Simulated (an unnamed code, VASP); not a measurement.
# Cross-check of Mo2N between VASP and the unnamed code

Aim: how closely do two programs agree when they are given the same cell, functional and k mesh? The cell is taken from a series of runs on this material, whose earlier steps may have relaxed, scaled, displaced or heated it; both programs get it as it stands.

Program: the unnamed code. Level of theory: plane waves, with VASP 6.6.1 beside it; PBE. Results are calculated unless marked as measured.

## (1) Starting point

The cell holds 3 atoms: 1 N and 2 Mo. Its edges and angles: a = 2.857 Å, b = 2.857 Å, c = 28.600 Å, α = 90.0°, β = 90.0°, γ = 120.0°. Vacuum lies along c.

## (2) the unnamed code: zone-centre phonons, PBE

The unnamed code runs on its PAW soft_1 files.

Second derivatives magnify differences that forces hide, and they need a tight electronic threshold.

input.yaml reads:

```yaml
crystal:
  lattice:
    - [2.8571683511, 0.0, 0.0]
    - [-1.4285841755, 2.4743803749, 0.0]
    - [0.0, 0.0, 28.6]
  atoms:
    - { symbol: "N", position: [0.0, 0.0, 0.3496503497] }
    - { symbol: Mo, position: [0.3333333333, 0.6666666667, 0.3960984747] }
    - { symbol: Mo, position: [0.6666666667, 0.3333333333, 0.3032022246] }
  periodic: [true, true, false]
kpoints:
  mp_grid: { grid: [18, 18, 1] }
hamiltonian:
  xc: pbe
  pseudopotentials: { kind: paw, paw: { folder: soft_1 } }
scf:
  occupations: { method: methfessel_paxton, width: 0.2 }
output:
  eigenvalues: true
phonons:
  method: dfpt
```

Run with:

```console
$ dft run input.yaml --threads 4 --pin off --max-ram 16384MiB --backend cpu --events-out ev --progress --plain --runs-dir out
```

Numbers of over 12 decimals in the logs are rounded to 6 here.

Output:

```text
Warning: crystal.symmetry: narrowed to the stabiliser of the run's FFT grids — unitary ops 12 → 6. A phonons.method: dfpt run fills in the rows of the dynamical matrix that it does not solve by its symmetry operations, which is exact only for operations that map its FFT grids onto themselves: filled in by any other, the frequencies could depend on the order in which like atoms are typed, or, by more than the grids' own error, on where the crystal sits among the grids' points. Excluded: 6 operations. The run can therefore solve more perturbations, solve them on more k-points, or both, and cost more. [rest of the remark cut]
Engine: dft, aarch64-unknown-linux-gnu
Pseudopotentials: kind: paw
Pseudopotential: N, paw, valence charge 5, recommended cutoff 420 eV (normal), soft_1/N.paw
Pseudopotential: Mo, paw, valence charge 14, recommended cutoff 420 eV (normal), soft_1/Mo.paw
Functional definition: PBE
  parameter kappa = 0.804
  parameter beta = 0.066725
  exchange = pbe_x(kappa = kappa, mu = beta*pi^2/3)
  correlation = pbe_c(beta = beta)
Crystal: 3 atoms, lattice volume = 202.194 Å³
Basis set: ecut = 420 eV, 3971 PW (Γ), exchange–correlation on 40×40×384 points (8 copies of the dense FFT grid, shifted against one another)
Bands: 21, of which v1, the nominal top of the filled ones, is band 17 counted from 1 (16 counted from 0)
Symmetry: 12 space group operations
k-points: 91 of 324 (irreducible under 2 space group operations, time reversal used)
Non-local potential: N, projectors of the file, l = 0: 2, l = 1: 2, l = 2: 1
Non-local potential: Mo, projectors of the file, l = 0: 3, l = 1: 2, l = 2: 2, l = 3: 1
PAW form: soft (Blöchl's): semilocal exchange-correlation on the pseudo side does not see the compensation charge
PAW one-centre angular grid: N, 110 points (default); XC on 64 Gauss nodes
PAW one-centre angular grid: Mo, 590 points (default); XC on 64 Gauss nodes
Initial density: superposition of atomic densities (neutral atoms: chi_scale 0, normalization atom)
Initial wavefunctions: pseudopotential atomic-orbital guess
Functional: x = pbe(κ = 0.804, μ = 0.219515), c = pbe(β = 0.066725)
SCF iter   1: F=—  HF=-10297.641363 eV  |F-HF|=—  |Δ(HF+E_count)|=         —  Δρ=7.58e-2  dr2=1.61e1  ethr=3.10e-3  ⟨swp⟩=12.4  Hψ=34068  notcnv=0
automatic band count: the SCF goes on with 25 bands, as 21 were too few: they end inside the smearing window of the response
preconditioner: auto → LDOS  [metal: Δε(μ)=0.085 eV  Ē_g=9.783 eV  σ=0.200 eV  W_gap=0.34  n_scr=18 (ndim 8)  ℏωp=10.8 eV  f_vac=0.737  D(μ)=1.99/eV (n_scr^D=12)  β→1.0]
SCF iter   2: F=—  HF=-10295.585341 eV  |F-HF|=—  |Δ(HF+E_count)|=    2.06e0  S|Δr|=    0.00e0  Δρ=6.30e-2  dr2=9.16e0  ethr=3.10e-3  ⟨swp⟩=5.3  Hψ=7974  notcnv=1  defer=177
SCF iter   3: F=—  HF=-10293.907922 eV  |F-HF|=—  |Δ(HF+E_count)|=    1.68e0  S|Δr|=    0.00e0  Δρ=8.16e-3  dr2=1.99e-1  ethr=3.10e-3  ⟨swp⟩=4.3  Hψ=6525  notcnv=0  defer=147
SCF iter   4: F=—  HF=-10293.881946 eV  |F-HF|=—  |Δ(HF+E_count)|=   2.60e-2  S|Δr|=    0.00e0  Δρ=2.28e-3  dr2=1.60e-2  ethr=6.05e-4  ⟨swp⟩=3.6  Hψ=5578  notcnv=0  defer=156
SCF iter   5: F=—  HF=-10293.877774 eV  |F-HF|=—  |Δ(HF+E_count)|=   4.17e-3  S|Δr|=    0.00e0  Δρ=8.78e-4  dr2=1.55e-3  ethr=4.84e-5  ⟨swp⟩=4.0  Hψ=4877  notcnv=0  defer=156
SCF iter   6: F=—  HF=-10293.877693 eV  |F-HF|=—  |Δ(HF+E_count)|=   8.10e-5  S|Δr|=    0.00e0  Δρ=2.03e-4  dr2=9.85e-5  ethr=4.70e-6  ⟨swp⟩=3.7  Hψ=4530  notcnv=0  defer=156
SCF iter   7: F=—  HF=-10293.877730 eV  |F-HF|=—  |Δ(HF+E_count)|=   3.64e-5  S|Δr|=    0.00e0  Δρ=5.96e-5  dr2=1.00e-5  ethr=2.99e-7  ⟨swp⟩=4.1  Hψ=5056  notcnv=0  defer=156
SCF iter   8: F=—  HF=-10293.877736 eV  |F-HF|=—  |Δ(HF+E_count)|=   6.64e-6  S|Δr|=    0.00e0  Δρ=1.51e-5  dr2=4.46e-7  ethr=3.03e-8  ⟨swp⟩=3.6  Hψ=4125  notcnv=0  defer=156
SCF iter   9: F=—  HF=-10293.877883 eV  |F-HF|=—  |Δ(HF+E_count)|=   1.47e-4  S|Δr|=    0.00e0  Δρ=5.51e-6  dr2=1.12e-7  ethr=1.35e-9  ⟨swp⟩=3.9  Hψ=5084  notcnv=0  defer=154
SCF iter  10: F=—  HF=-10293.877883 eV  |F-HF|=—  |Δ(HF+E_count)|=   3.71e-8  S|Δr|=    0.00e0  Δρ=1.22e-6  dr2=6.26e-9  ethr=3.41e-10  ⟨swp⟩=3.5  Hψ=3939  notcnv=0  defer=154
SCF iter  11: F=—  HF=-10293.877883 eV  |F-HF|=—  |Δ(HF+E_count)|=   2.47e-8  S|Δr|=    0.00e0  Δρ=5.66e-7  dr2=3.54e-10  ethr=1.90e-11  ⟨swp⟩=4.0  Hψ=5133  notcnv=0  defer=154
SCF iter  12: F=-10293.877883 eV  HF=-10293.877883 eV  |F-HF|=5.31e-10  |Δ(HF+E_count)|=  5.62e-10  S|Δr|=    0.00e0  Δρ=7.56e-8  dr2=7.47e-12  ethr=1.00e-12  ⟨swp⟩=23.3  Hψ=24071  notcnv=0
SCF 1 converged in 12 iterations: F = -10293.877883 eV  dr2 = 7.47e-12
  greatest PAW one-centre occupation: 0.999 electrons in one spin orbital (limit 2), on the Mo atom at site 2 (counted from 0), in its partial waves of l = 0
DFPT response loops at Γ: preconditioner auto → none (partly filled bands, converged f_vac=0.745); β = 0.50; Broyden in place of MSR1
SCF converged after 12 iterations
Stability not checked: this state was not tested for a lower state beside it, because cold or Methfessel-Paxton smearing, or corrected tetrahedra, fill the levels in a way that the test cannot read (fill_not_monotonic; see scf.lower_state_search)
Free energy (F): -10293.877883 eV
Harris-Foulkes:  -10293.877883 eV  (|F-HF|=5.31e-10)
Internal energy: -10293.874963 eV  (E = F + TS)
E sigma→0 (E₀):  -10293.877153 eV
Entropy (-TS):   -0.002921 eV (-0.974 meV/atom)
Fermi energy:    -4.964245 eV
--- Per-component energies (eV) ---
  E_band       = -927.587631
  E_kinetic    = 969.729038
  E_local      = -80454.675442  (includes V_loc(G=0)·N_el)
  E_nonlocal   = 333.078088
  E_hartree    = 39537.033879
  E_xc         = -408.776224
  E_vxc        = -510.636812  (∫ρ·V_xc dr)
  E_paw        = -6551.549923  (= ΣΔE_a)
  E_vpaw       = -339.151035  (= ΣTr[D̂ρ^β])
  E_aug_tail   = 0.000981  (compensation charges beyond the density's cutoff)
  E_ewald      = 36281.284640
  E_smearing   = -0.002921  (= −TS)
  E_closure    = 0.000000  (closes the sum)
  Σ components = -10293.877883   (vs F -10293.877883, Δ=0.00e0)
--- Band table (eV; the first three rows and the last of 91) ---
  k-point 0: bands = [... 13 lower, -6.2628, -6.2628, -6.0834, -5.8329, -4.9865, -4.5258, -4.5258, -4.4653, ... 4 higher]
  k-point 1: bands = [... 13 lower, -6.4885, -6.1704, -6.0083, -5.9306, -5.1596, -4.7338, -4.6303, -4.2231, ... 4 higher]
  k-point 2: bands = [... 13 lower, -6.9299, -6.2656, -5.8984, -5.8648, -5.1080, -4.8665, -4.6817, -3.9842, ... 4 higher]
  k-point 90: bands = [... 13 lower, -6.8880, -6.5356, -6.0590, -4.7623, -3.8002, -3.3305, -2.6309, -2.0297, ... 4 higher]
  ° read free of the cell's end (the report's vacuum.weakly_bound_levels)
--- Phonons (Γ-DFPT): 6 representative perturbations + reference, on 91 of 324 k-points (Σ response iterations 33) ---
  ASR residual: 4.991e-5 → 0.000e0 eV/Å²; symmetrization residual: 9.972e-6 eV/Å²
  The last average, over the group as it would stand without the narrowing to the FFT grids, took up to 4.403e-7 eV/Å² of the zone centre's force constants
  ASR residual per site (eV/Å²): 4.99e-5 3.02e-5 3.11e-5
  Γ frequencies (cm⁻¹): 0.00 0.00 0.00 123.03 123.03 189.58 193.67 193.67 614.28
  non-analytic LO–TO correction: not included (Born effective charges unavailable; polar crystals: no LO–TO splitting at Γ)
```

Run time: 94 s. Hardware: 4 threads of Arm Neoverse V1, shared host; peak memory 1.4 GiB.

(Part 1 of 2 ends here.)

[Lines on the potential files, build, host, timing and source positions are cut from VASP's logs without a mark.]

[Logs are printed without paths, hosts, clocks, repeated set-up lines and the standing remarks that a program may print on its own settings, such as how far it seeks lower states.]

[Hosts, paths, dates, database ids (printed as entryN), source tags and the programs' standing remarks are cut or masked in the printed files.]

[VASP runs that did not converge can be left out without a line of their own.]
